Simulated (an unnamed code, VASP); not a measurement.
## SiC: VASP beside the unnamed code

Wanted: the spread between two codes on one cell, functional and k mesh. The cell is taken from a series of runs on this material, whose earlier steps may have relaxed, scaled, displaced or heated it; both programs get it as it stands.

Calculated with the unnamed code; plane waves, with VASP 6.6.1 beside it; PBE.

## (1) Set-up

The cell holds 2 atoms: 1 Si and 1 C. Cell: a = 3.004 Å, b = 3.074 Å, c = 23.800 Å, α = 90.0°, β = 90.0°, γ = 119.3°. Vacuum lies along c.

## (2) the unnamed code: zone-centre phonons, PBE, pair 1

The unnamed code runs on its PAW soft_1 files.

Second derivatives magnify differences that forces hide, and they need a tight electronic threshold.

File input.yaml:

```yaml
crystal:
  lattice:
    - [3.003730006, 0.0, 0.0]
    - [-1.501865003, 2.6817592694, 0.0]
    - [0.0, 0.0, 23.8]
  atoms:
    - { symbol: Si, position: [0.3350441282, 0.6700882564, 0.4201680672] }
    - { symbol: C, position: [0.6649558718, 0.3299117436, 0.4201680672] }
  periodic: [true, true, false]
kpoints:
  mp_grid: { grid: [9, 9, 1] }
hamiltonian:
  xc: pbe
  pseudopotentials: { kind: paw, paw: { folder: soft_1 } }
scf:
  occupations: { method: fixed }
output:
  eigenvalues: true
phonons:
  method: dfpt
```

Run with:

```console
dft run input.yaml --threads 4 --pin off --max-ram 16384MiB --backend cpu --events-out ev --progress --plain --runs-dir out
```

Numbers of over 12 decimals in the logs are rounded to 6 here.

Log:

```text
Warning: crystal.symmetry: narrowed to the stabiliser of the run's FFT grids — unitary ops 4 → 2. A phonons.method: dfpt run fills in the rows of the dynamical matrix that it does not solve by its symmetry operations, which is exact only for operations that map its FFT grids onto themselves: filled in by any other, the frequencies could depend on the order in which like atoms are typed, or, by more than the grids' own error, on where the crystal sits among the grids' points. Excluded: 2 operations. The run can therefore solve more perturbations, solve them on more k-points, or both, and cost more. [rest of the remark cut]
Engine: dft, aarch64-unknown-linux-gnu
Pseudopotentials: kind: paw
Pseudopotential: Si, paw, valence charge 4, recommended cutoff 420 eV (normal), soft_1/Si.paw
Pseudopotential: C, paw, valence charge 4, recommended cutoff 420 eV (normal), soft_1/C.paw
Functional definition: PBE
  parameter kappa = 0.804
  parameter beta = 0.066725
  exchange = pbe_x(kappa = kappa, mu = beta*pi^2/3)
  correlation = pbe_c(beta = beta)
Crystal: 2 atoms, lattice volume = 191.716 Å³
Basis set: ecut = 420 eV, 3687 PW (Γ), exchange–correlation on 48×48×320 points (8 copies of the dense FFT grid, shifted against one another)
Bands: 8, of which v1, the nominal top of the filled ones, is band 4 counted from 1 (3 counted from 0)
Symmetry: 4 space group operations
k-points: 25 of 81 (irreducible under 2 space group operations, time reversal used)
Non-local potential: Si, projectors of the file, l = 0: 2, l = 1: 2, l = 2: 1
Non-local potential: C, projectors of the file, l = 0: 2, l = 1: 2, l = 2: 1
PAW form: soft (Blöchl's): semilocal exchange-correlation on the pseudo side does not see the compensation charge
PAW one-centre angular grid: Si, 110 points (default); XC on 64 Gauss nodes
PAW one-centre angular grid: C, 110 points (default); XC on 64 Gauss nodes
Initial density: superposition of atomic densities (neutral atoms: chi_scale 0, normalization atom)
Initial wavefunctions: pseudopotential atomic-orbital guess
Functional: x = pbe(κ = 0.804, μ = 0.219515), c = pbe(β = 0.066725)
SCF iter   1: F=—  HF=-889.125651 eV  |F-HF|=—  |Δ(HF+E_count)|=         —  Δρ=5.97e-2  dr2=9.75e0  ethr=3.10e-3  ⟨swp⟩=7.9  Hψ=1876  notcnv=0  defer=50
preconditioner: auto → none  [insulator: Δε(μ)=5.097 eV  Ē_g=13.839 eV  n_scr=12 (ndim 8)  ℏωp=7.6 eV  f_vac=0.763  ε∞_Penn≈1.3]
SCF iter   2: F=—  HF=-886.461667 eV  |F-HF|=—  |Δ(HF+E_count)|=    2.66e0  Δρ=2.71e-2  dr2=1.19e0  ethr=3.10e-3  ⟨swp⟩=5.8  Hψ=944  notcnv=0  defer=48
SCF iter   3: F=—  HF=-886.125572 eV  |F-HF|=—  |Δ(HF+E_count)|=   3.36e-1  Δρ=8.34e-3  dr2=7.09e-2  ethr=3.10e-3  ⟨swp⟩=2.9  Hψ=501  notcnv=0  defer=47
SCF iter   4: F=—  HF=-886.113171 eV  |F-HF|=—  |Δ(HF+E_count)|=   1.24e-2  Δρ=5.22e-4  dr2=3.79e-4  ethr=8.87e-4  ⟨swp⟩=3.3  Hψ=455  notcnv=0  defer=50
SCF iter   5: F=—  HF=-886.113312 eV  |F-HF|=—  |Δ(HF+E_count)|=   1.41e-4  Δρ=1.40e-4  dr2=2.36e-5  ethr=4.73e-6  ⟨swp⟩=3.4  Hψ=476  notcnv=0  defer=50
SCF iter   6: F=—  HF=-886.113319 eV  |F-HF|=—  |Δ(HF+E_count)|=   6.59e-6  Δρ=2.02e-5  dr2=4.10e-7  ethr=2.95e-7  ⟨swp⟩=2.8  Hψ=343  notcnv=0  defer=50
SCF iter   7: F=—  HF=-886.113325 eV  |F-HF|=—  |Δ(HF+E_count)|=   6.01e-6  Δρ=3.37e-6  dr2=1.30e-8  ethr=5.12e-9  ⟨swp⟩=3.2  Hψ=385  notcnv=0  defer=50
SCF iter   8: F=—  HF=-886.113325 eV  |F-HF|=—  |Δ(HF+E_count)|=   8.09e-9  Δρ=5.67e-7  dr2=4.99e-10  ethr=1.62e-10  ⟨swp⟩=2.9  Hψ=357  notcnv=0  defer=50
SCF iter   9: F=-886.113325 eV  HF=-886.113325 eV  |F-HF|=2.46e-11  |Δ(HF+E_count)|=  2.50e-11  Δρ=9.17e-8  dr2=9.64e-12  ethr=1.25e-12  ⟨swp⟩=20.3  Hψ=2539  notcnv=0
SCF 1 converged in 9 iterations: F = -886.113325 eV  dr2 = 9.64e-12
  greatest PAW one-centre occupation: 0.659 electrons in one spin orbital (limit 2), on the C atom at site 1 (counted from 0), in its partial waves of l = 0
DFPT response loops at Γ: preconditioner auto → none (the input reference at scf.mixing.eps_inf says where Resta's filter doesn't serve); β = 0.50; Broyden in place of MSR1
SCF converged after 9 iterations
Free energy (F): -886.113325 eV
Harris-Foulkes:  -886.113325 eV  (|F-HF|=2.46e-11)
Internal energy: -886.113325 eV  (E = F + TS)
E sigma→0 (E₀):  -886.113325 eV
Fermi energy:    -5.009777 eV
--- Per-component energies (eV) ---
  E_band       = -85.190623
  E_kinetic    = 131.154577
  E_local      = -3956.080432  (includes V_loc(G=0)·N_el)
  E_nonlocal   = 46.500670
  E_hartree    = 1904.687673
  E_xc         = -104.316434
  E_vxc        = -106.665714  (∫ρ·V_xc dr)
  E_paw        = -611.761955  (= ΣΔE_a)
  E_vpaw       = -9.475077  (= ΣTr[D̂ρ^β])
  E_aug_tail   = 0.000053  (compensation charges beyond the density's cutoff)
  E_ewald      = 1703.702522
  E_smearing   = -0.000000  (= −TS)
  E_closure    = -0.000000  (closes the sum)
  Σ components = -886.113325   (vs F -886.113325, Δ=0.00e0)
--- Band table (eV; the first three rows and the last of 25) ---
  k-point 0: bands = ["-18.8748", "-8.8997", "-6.4567", "-6.0762", "-1.8961 (-1.8961°)", "-0.3161 (-0.3257°)", "0.2887", "0.7640"]
  k-point 1: bands = ["-18.6721", "-8.6865", "-7.3144", "-6.2939", "-1.5833 (-1.5833°)", "-0.0837 (-0.0920°)", "0.5665", "0.9983"]
  k-point 2: bands = ["-18.0767", "-9.1642", "-8.0602", "-6.7729", "-0.8796 (-0.8796°)", "0.4636 (0.4614°)", "1.0960", "1.4790"]
  k-point 24: bands = ["-16.4778", "-11.1594", "-9.2150", "-6.3953", "-0.8153", "0.9046", "2.0891", "2.8907"]
  ° read free of the cell's end (the report's vacuum.weakly_bound_levels)
--- Phonons (Γ-DFPT): 6 representative perturbations + reference, on 25 of 81 k-points (Σ response iterations 25) ---
  ASR residual: 1.790e-4 → 0.000e0 eV/Å²; symmetrization residual: 1.919e-6 eV/Å²
  The last average, over the group as it would stand without the narrowing to the FFT grids, took up to 2.805e-7 eV/Å² of the zone centre's force constants
  ASR residual per site (eV/Å²): 2.07e-5 1.79e-4
  Γ frequencies (cm⁻¹): 0.00 0.00 0.00 413.80 1043.98 1045.10
  non-analytic LO–TO correction: not included (Born effective charges unavailable; polar crystals: no LO–TO splitting at Γ)
```

It took 6.4 s on 4 threads of Arm Neoverse V2, shared host; peak memory 0.54 GiB.

## (3) VASP: zone-centre phonons, PBE, pair 1

The same cell, functional and mesh now go to VASP, with its own data sets.

Lines of VASP's logs that name or quote its potential files are left out.

File INCAR:

```
SYSTEM = SiC
PREC = Accurate
ENCUT = 600
EDIFF = 1E-08
NELM = 120
ISMEAR = 0
SIGMA = 0.01
LREAL = .FALSE.
ALGO = Normal
GGA = PE
NBANDS = 10
LORBIT = 11
LWAVE = .FALSE.
LCHARG = .FALSE.
ISIF = 2
LDIPOL = .TRUE.
IDIPOL = 3
DIPOL = 0.5 0.5 0.42
LVHAR = .TRUE.
IBRION = 8
LASPH = .TRUE.
GGA_COMPAT = .FALSE.
EFERMI = MIDGAP
NELMDL = -8
KPAR = 2
```

File POSCAR:

```
SiC
1.0
    3.0037300060      0.0000000000      0.0000000000
   -1.5018650030      2.6817592694      0.0000000000
    0.0000000000      0.0000000000     23.8000000000
Si C
1 1
Direct
    0.3350441282      0.6700882564      0.4201680672
    0.6649558718      0.3299117436      0.4201680672
```

File KPOINTS:

```
Automatic mesh
0
Gamma
9 9 1
0 0 0
```

PAW data sets: Si and C (PBE family, release 64).

Run with:

```console
mpirun -np 2 vasp_std
```

Log:

```text
[banner, memory and clock lines left out]
running    2 mpi-ranks, on    1 nodes
 distrk:  each k-point on    1 cores,    2 groups
 distr:  one band on    1 cores,    1 groups

 POSCAR found type information on POSCAR SiC
 POSCAR found :  2 types and       2 ions
 LDA part: xc-table for (Slater+PW92), standard interpolation
 POSCAR, INCAR and KPOINTS ok, starting setup
 FFT: planning ... GRIDC
 FFT: planning ... GRID_SOFT
 FFT: planning ... GRID
 WAVECAR not read
 entering main loop
       N       E                     dE             d eps       ncg     rms          rms(c)
DAV:   1     0.564491845050E+02    0.56449E+02   -0.28107E+03   500   0.588E+02
DAV:   2    -0.840006021416E+01   -0.64849E+02   -0.56111E+02   684   0.101E+02
DAV:   3    -0.169818010914E+02   -0.85817E+01   -0.85712E+01   780   0.480E+01
DAV:   4    -0.170884207476E+02   -0.10662E+00   -0.10660E+00   764   0.667E+00
DAV:   5    -0.170889135494E+02   -0.49280E-03   -0.49279E-03   816   0.470E-01
DAV:   6    -0.170889143600E+02   -0.81060E-06   -0.81063E-06   760   0.194E-02
DAV:   7    -0.170889143741E+02   -0.14033E-07   -0.14018E-07   856   0.208E-03
DAV:   8    -0.170889143741E+02   -0.61846E-10   -0.40527E-10   816   0.109E-04    0.102E+01
DAV:   9    -0.142059767906E+02    0.28829E+01   -0.13097E+01   646   0.157E+01    0.394E+00
DAV:  10    -0.140806485825E+02    0.12533E+00   -0.39903E-01   798   0.351E+00    0.204E+00
DAV:  11    -0.140212593396E+02    0.59389E-01   -0.86521E-02   808   0.164E+00    0.372E-01
DAV:  12    -0.140150610943E+02    0.61982E-02   -0.61919E-03   806   0.387E-01    0.194E-01
DAV:  13    -0.140099160605E+02    0.51450E-02   -0.42429E-03   730   0.264E-01    0.748E-02
DAV:  14    -0.140097166871E+02    0.19937E-03   -0.39873E-04   758   0.103E-01    0.503E-02
[...]
DAV:  21    -0.140117224362E+02   -0.57487E-04   -0.40101E-06   652   0.722E-03    0.198E-03
DAV:  22    -0.140117334314E+02   -0.10995E-04   -0.38692E-07   686   0.241E-03    0.216E-03
DAV:  23    -0.140117377626E+02   -0.43312E-05   -0.12159E-07   668   0.133E-03    0.123E-04
DAV:  24    -0.140117386721E+02   -0.90942E-06   -0.72668E-09   732   0.383E-04    0.266E-04
DAV:  25    -0.140117390996E+02   -0.42754E-06   -0.53796E-09   632   0.257E-04    0.475E-05
DAV:  26    -0.140117391440E+02   -0.44417E-07   -0.36563E-10   658   0.847E-05    0.140E-05
DAV:  27    -0.140117391565E+02   -0.12479E-07   -0.16663E-10   604   0.492E-05    0.572E-06
DAV:  28    -0.140117391562E+02    0.32799E-09    0.75070E-12   644   0.128E-05
   1 F= -.14011739E+02 E0= -.14011739E+02  d E =0.000000E+00
 Linear response reoptimize wavefunctions to high precision
DAV:   1    -0.140117391561E+02    0.11971E-09    0.11058E-11   620   0.886E-06
DAV:   2    -0.140117391561E+02   -0.75488E-10    0.10218E-11   764   0.575E-07
 Linear response DOF=           6
 Linear response progress:
  Degree of freedom:   1/  6
       N       E                     dE             d eps       ncg     rms          rms(c)
RMM:   1    -0.183012810784E-01   -0.18301E-01    0.31817E-03  1815   0.991E-01
RMM:   2    -0.167798723759E-01    0.15214E-02   -0.12590E-03  1474   0.237E-01    0.188E-01
RMM:   3    -0.165530820859E-01    0.22679E-03   -0.30544E-04  1259   0.104E-01    0.104E-01
RMM:   4    -0.166775571912E-01   -0.12448E-03   -0.26585E-04  1444   0.955E-02    0.125E-02
RMM:   5    -0.166283358457E-01    0.49221E-04   -0.12104E-05  1417   0.213E-02    0.332E-03
RMM:   6    -0.166276843481E-01    0.65150E-06   -0.33930E-07  1441   0.452E-03    0.151E-03
RMM:   7    -0.166241668145E-01    0.35175E-05   -0.19620E-08  1487   0.104E-03    0.115E-04
RMM:   8    -0.166242758935E-01   -0.10908E-06   -0.50368E-10  1586   0.245E-04    0.559E-05
RMM:   9    -0.166241251198E-01    0.15077E-06   -0.48756E-09  1564   0.113E-04    0.143E-05
RMM:  10    -0.166241343123E-01   -0.91925E-08   -0.15417E-08  1683   0.352E-05    0.445E-06
 first order change of Fermi-energy   0.46515E-03
 force on displaced ion       1 direction 1 : -33.750   0.007   0.000
 Linear response progress:
  Degree of freedom:   2/  6
       N       E                     dE             d eps       ncg     rms          rms(c)
RMM:   1    -0.182444725506E-01   -0.18244E-01    0.13319E-02  1114   0.102E+00
RMM:   2    -0.173912730855E-01    0.85320E-03   -0.13918E-03   914   0.249E-01    0.191E-01
RMM:   3    -0.171735376361E-01    0.21774E-03   -0.34136E-04   789   0.108E-01    0.106E-01
RMM:   4    -0.173150224568E-01   -0.14148E-03   -0.28379E-04   930   0.963E-02    0.126E-02
RMM:   5    -0.172694296302E-01    0.45593E-04   -0.10412E-05   907   0.202E-02    0.395E-03
RMM:   6    -0.172623784800E-01    0.70512E-05   -0.40936E-07   953   0.509E-03    0.160E-03
RMM:   7    -0.172601722875E-01    0.22062E-05   -0.84046E-08   957   0.131E-03    0.234E-04
RMM:   8    -0.172603184525E-01   -0.14616E-06   -0.18533E-08   982   0.401E-04    0.629E-05
RMM:   9    -0.172603156720E-01    0.27805E-08   -0.70496E-09   992   0.106E-04    0.356E-05
 first order change of Fermi-energy  -0.17675E+01
 force on displaced ion       1 direction 2 :  -0.000 -33.662   0.000
 Linear response progress:
  Degree of freedom:   3/  6
       N       E                     dE             d eps       ncg     rms          rms(c)
RMM:   1    -0.331563826646E-01   -0.33156E-01    0.10124E-02  1144   0.711E-01
[...]
RMM:   9    -0.320741664109E-01    0.20393E-05   -0.13980E-06  1101   0.316E-03    0.334E-04
RMM:  10    -0.320656561397E-01    0.85103E-05   -0.30289E-07  1088   0.149E-03    0.198E-04
RMM:  11    -0.320583912448E-01    0.72649E-05   -0.11787E-07  1092   0.900E-04    0.664E-05
RMM:  12    -0.320552802460E-01    0.31110E-05   -0.22572E-08  1091   0.416E-04    0.302E-05
RMM:  13    -0.320547151313E-01    0.56511E-06   -0.21055E-09  1067   0.170E-04    0.168E-05
RMM:  14    -0.320549177949E-01   -0.20266E-06    0.16041E-09  1048   0.838E-05    0.611E-06
RMM:  15    -0.320553040793E-01   -0.38628E-06    0.44925E-09  1051   0.308E-05    0.528E-06
RMM:  16    -0.320561487083E-01   -0.84463E-06    0.29487E-09  1051   0.394E-05    0.315E-06
RMM:  17    -0.320563071809E-01   -0.15847E-06    0.30062E-09  1020   0.105E-05    0.222E-06
RMM:  18    -0.320564110536E-01   -0.10387E-06    0.73371E-10   983   0.127E-05    0.673E-07
RMM:  19    -0.320564176630E-01   -0.66093E-08    0.15274E-09  1003   0.594E-06    0.246E-07
 first order change of Fermi-energy   0.66539E-01
 force on displaced ion       1 direction 3 :   0.000   0.000  -5.022
 Linear response progress:
  Degree of freedom:   4/  6
       N       E                     dE             d eps       ncg     rms          rms(c)
RMM:   1    -0.128733052749E+00   -0.12873E+00    0.10825E-01  1585   0.216E+00
RMM:   2    -0.128932078188E+00   -0.19903E-03   -0.68009E-03  1447   0.477E-01    0.245E-01
RMM:   3    -0.128795120129E+00    0.13696E-03   -0.16456E-03  1161   0.242E-01    0.123E-01
RMM:   4    -0.130080945990E+00   -0.12858E-02   -0.14513E-03  1240   0.206E-01    0.243E-02
RMM:   5    -0.129969858123E+00    0.11109E-03   -0.37767E-05  1276   0.416E-02    0.405E-03
RMM:   6    -0.130031921526E+00   -0.62063E-04   -0.33575E-06  1347   0.103E-02    0.132E-03
RMM:   7    -0.130021152023E+00    0.10770E-04   -0.24832E-07  1399   0.295E-03    0.362E-04
RMM:   8    -0.130025806578E+00   -0.46546E-05   -0.33254E-08  1510   0.926E-04    0.787E-05
RMM:   9    -0.130025237728E+00    0.56885E-06   -0.37455E-09  1578   0.288E-04    0.288E-05
RMM:  10    -0.130025738454E+00   -0.50073E-06    0.13192E-09  1616   0.106E-04    0.747E-06
RMM:  11    -0.130025682076E+00    0.56378E-07    0.98425E-09  1689   0.442E-05    0.142E-06
RMM:  12    -0.130025665995E+00    0.16081E-07   -0.34624E-08  1714   0.281E-05    0.604E-07
RMM:  13    -0.130025672507E+00   -0.65126E-08   -0.18239E-09  1624   0.239E-05    0.208E-07
 first order change of Fermi-energy  -0.89816E-03
 force on displaced ion       2 direction 1 : -33.749   0.020   0.000
 Linear response progress:
  Degree of freedom:   5/  6
       N       E                     dE             d eps       ncg     rms          rms(c)
RMM:   1    -0.128281100442E+00   -0.12828E+00    0.11622E-01   979   0.217E+00
RMM:   2    -0.128565291251E+00   -0.28419E-03   -0.58409E-03   881   0.477E-01    0.249E-01
RMM:   3    -0.128274466423E+00    0.29082E-03   -0.18196E-03   719   0.250E-01    0.125E-01
RMM:   4    -0.129522935300E+00   -0.12485E-02   -0.16041E-03   782   0.212E-01    0.244E-02
RMM:   5    -0.129372484930E+00    0.15045E-03   -0.40145E-05   825   0.430E-02    0.461E-03
RMM:   6    -0.129438210342E+00   -0.65725E-04   -0.37614E-06   896   0.112E-02    0.137E-03
RMM:   7    -0.129427492687E+00    0.10718E-04   -0.18813E-07   944   0.302E-03    0.488E-04
RMM:   8    -0.129434332352E+00   -0.68397E-05   -0.34553E-08   933   0.126E-03    0.168E-04
RMM:   9    -0.129432034889E+00    0.22975E-05   -0.15430E-09   958   0.401E-04    0.478E-05
RMM:  10    -0.129432172674E+00   -0.13779E-06   -0.82495E-10  1007   0.143E-04    0.170E-05
RMM:  11    -0.129432113992E+00    0.58683E-07   -0.54394E-09  1040   0.512E-05    0.108E-05
RMM:  12    -0.129432099764E+00    0.14228E-07   -0.16271E-08  1096   0.800E-05    0.798E-06
RMM:  13    -0.129432032472E+00    0.67292E-07   -0.52755E-08  1084   0.317E-05    0.648E-06
RMM:  14    -0.129432058121E+00   -0.25650E-07   -0.43040E-08  1094   0.332E-05    0.211E-06
RMM:  15    -0.129432090655E+00   -0.32533E-07   -0.63854E-08  1077   0.220E-05    0.139E-06
RMM:  16    -0.129432075139E+00    0.15515E-07   -0.25589E-08  1082   0.257E-05    0.778E-07
RMM:  17    -0.129432072676E+00    0.24631E-08   -0.49088E-08  1074   0.200E-05    0.373E-07
 first order change of Fermi-energy   0.17740E+01
 force on displaced ion       2 direction 2 :   0.000 -33.675   0.000
 Linear response progress:
  Degree of freedom:   6/  6
       N       E                     dE             d eps       ncg     rms          rms(c)
RMM:   1    -0.135069651951E+00   -0.13507E+00    0.19276E-02  1141   0.179E+00
RMM:   2    -0.134909018550E+00    0.16063E-03   -0.12828E-03   964   0.227E-01    0.161E-01
RMM:   3    -0.135057143797E+00   -0.14813E-03   -0.52947E-04   828   0.129E-01    0.825E-02
RMM:   4    -0.135680532789E+00   -0.62339E-03   -0.33374E-04   936   0.106E-01    0.119E-02
RMM:   5    -0.135698900490E+00   -0.18368E-04   -0.31814E-05   997   0.277E-02    0.505E-03
RMM:   6    -0.135795095515E+00   -0.96195E-04   -0.28770E-06   954   0.957E-03    0.248E-03
RMM:   7    -0.135796471402E+00   -0.13759E-05   -0.13493E-06   911   0.508E-03    0.112E-03
RMM:   8    -0.135852906335E+00   -0.56435E-04   -0.21978E-06  1043   0.465E-03    0.456E-04
RMM:   9    -0.135850256277E+00    0.26501E-05   -0.12607E-07  1045   0.119E-03    0.315E-04
RMM:  10    -0.135852425192E+00   -0.21689E-05   -0.42779E-07  1067   0.166E-03    0.117E-04
RMM:  11    -0.135852385632E+00    0.39560E-07   -0.38903E-08  1080   0.562E-04    0.766E-05
RMM:  12    -0.135851880910E+00    0.50472E-06   -0.25759E-08  1102   0.452E-04    0.266E-05
RMM:  13    -0.135851717554E+00    0.16336E-06    0.44208E-09  1090   0.221E-04    0.152E-05
RMM:  14    -0.135851916707E+00   -0.19915E-06    0.20121E-08  1064   0.625E-05    0.931E-06
RMM:  15    -0.135852946294E+00   -0.10296E-05   -0.62561E-09  1078   0.908E-05    0.670E-06
RMM:  16    -0.135853129605E+00   -0.18331E-06    0.71787E-09  1064   0.250E-05    0.336E-06
RMM:  17    -0.135853691403E+00   -0.56180E-06   -0.15090E-10  1039   0.380E-05    0.171E-06
RMM:  18    -0.135853759230E+00   -0.67827E-07   -0.15382E-09  1003   0.156E-05    0.117E-06
RMM:  19    -0.135853791072E+00   -0.31842E-07   -0.16492E-10   980   0.162E-05    0.320E-07
RMM:  20    -0.135853795050E+00   -0.39773E-08   -0.54597E-09   986   0.137E-05    0.901E-08
 first order change of Fermi-energy   0.76122E-01
 force on displaced ion       2 direction 3 :   0.000   0.000  -5.673
 Linear response finished
```

## A fault in the set-up: the dipole correction in a response run

The input of VASP's phonon run in step 3 combines linear response (IBRION = 8) with the dipole correction (LDIPOL). VASP doesn't warn of that, but in this version the combination can spoil the modes that move atoms along the normal. The modes show it: a free slab can be moved in any direction at no cost, so three of them must be zero, yet only two lie within 10 cm⁻¹ of zero.

The rerun leaves the dipole correction out. Changes to INCAR:

```diff
-LDIPOL = .TRUE.
-IDIPOL = 3
-DIPOL = 0.5 0.5 0.42
-LVHAR = .TRUE.
-KPAR = 2
+KPAR = 4
```

KPAR shares the k points among the ranks. The runs side by side:

| run | LDIPOL |
| --- | --- |
| first run | on |
| rerun | off |
| finite displacements | on |

The modes in cm⁻¹, with imaginary ones negative and each column sorted, so that a row need not be the same vibration throughout:

| no. | first run | rerun | finite displacements | unnamed code, unchanged |
| --- | --- | --- | --- | --- |
| 1 | -11.5 | -0.1 | 0.0 | 0.0 |
| 2 | -0.1 | 0.0 | 0.0 | 0.0 |
| 3 | 0.0 | 0.0 | 0.0 | 0.0 |
| 4 | 420.9 | 413.4 | 415.7 | 413.8 |
| 5 | 1043.2 | 1043.2 | 1043.3 | 1044.0 |
| 6 | 1044.4 | 1044.4 | 1044.6 | 1045.1 |

Finite displacements (IBRION = 6) are an independent check, and do work with the dipole correction. Row by row, the rerun and that check differ by at most 2.4 cm⁻¹. Differences are taken before rounding. The first run was on 2 MPI ranks of Intel Xeon Platinum 8259CL at 2.50GHz (Skylake/Cascade Lake), shared host. The new runs used another build of VASP 6.6.1, on 4 MPI ranks of AMD EPYC (Zen 3) in a virtual machine, shared host.

Row by row, the first run and the rerun differ most at no. 1 (-11.5 against -0.1 cm⁻¹). Row by row, the rerun and the unnamed code differ by at most 0.8 cm⁻¹. The new values replace the first ones. The other numbers above are still those of the first settings.

[end of part 1 of 2]

[Lines on the potential files, build, host, timing and source positions are cut from VASP's logs without a mark.]

[Logs are printed without paths, hosts, clocks, repeated set-up lines and the standing remarks that a program may print on its own settings, such as how far it seeks lower states.]

[Hosts, paths, dates, database ids (printed as entryN), source tags and the programs' standing remarks are cut or masked in the printed files.]

[VASP runs that did not converge can be left out without a line of their own.]
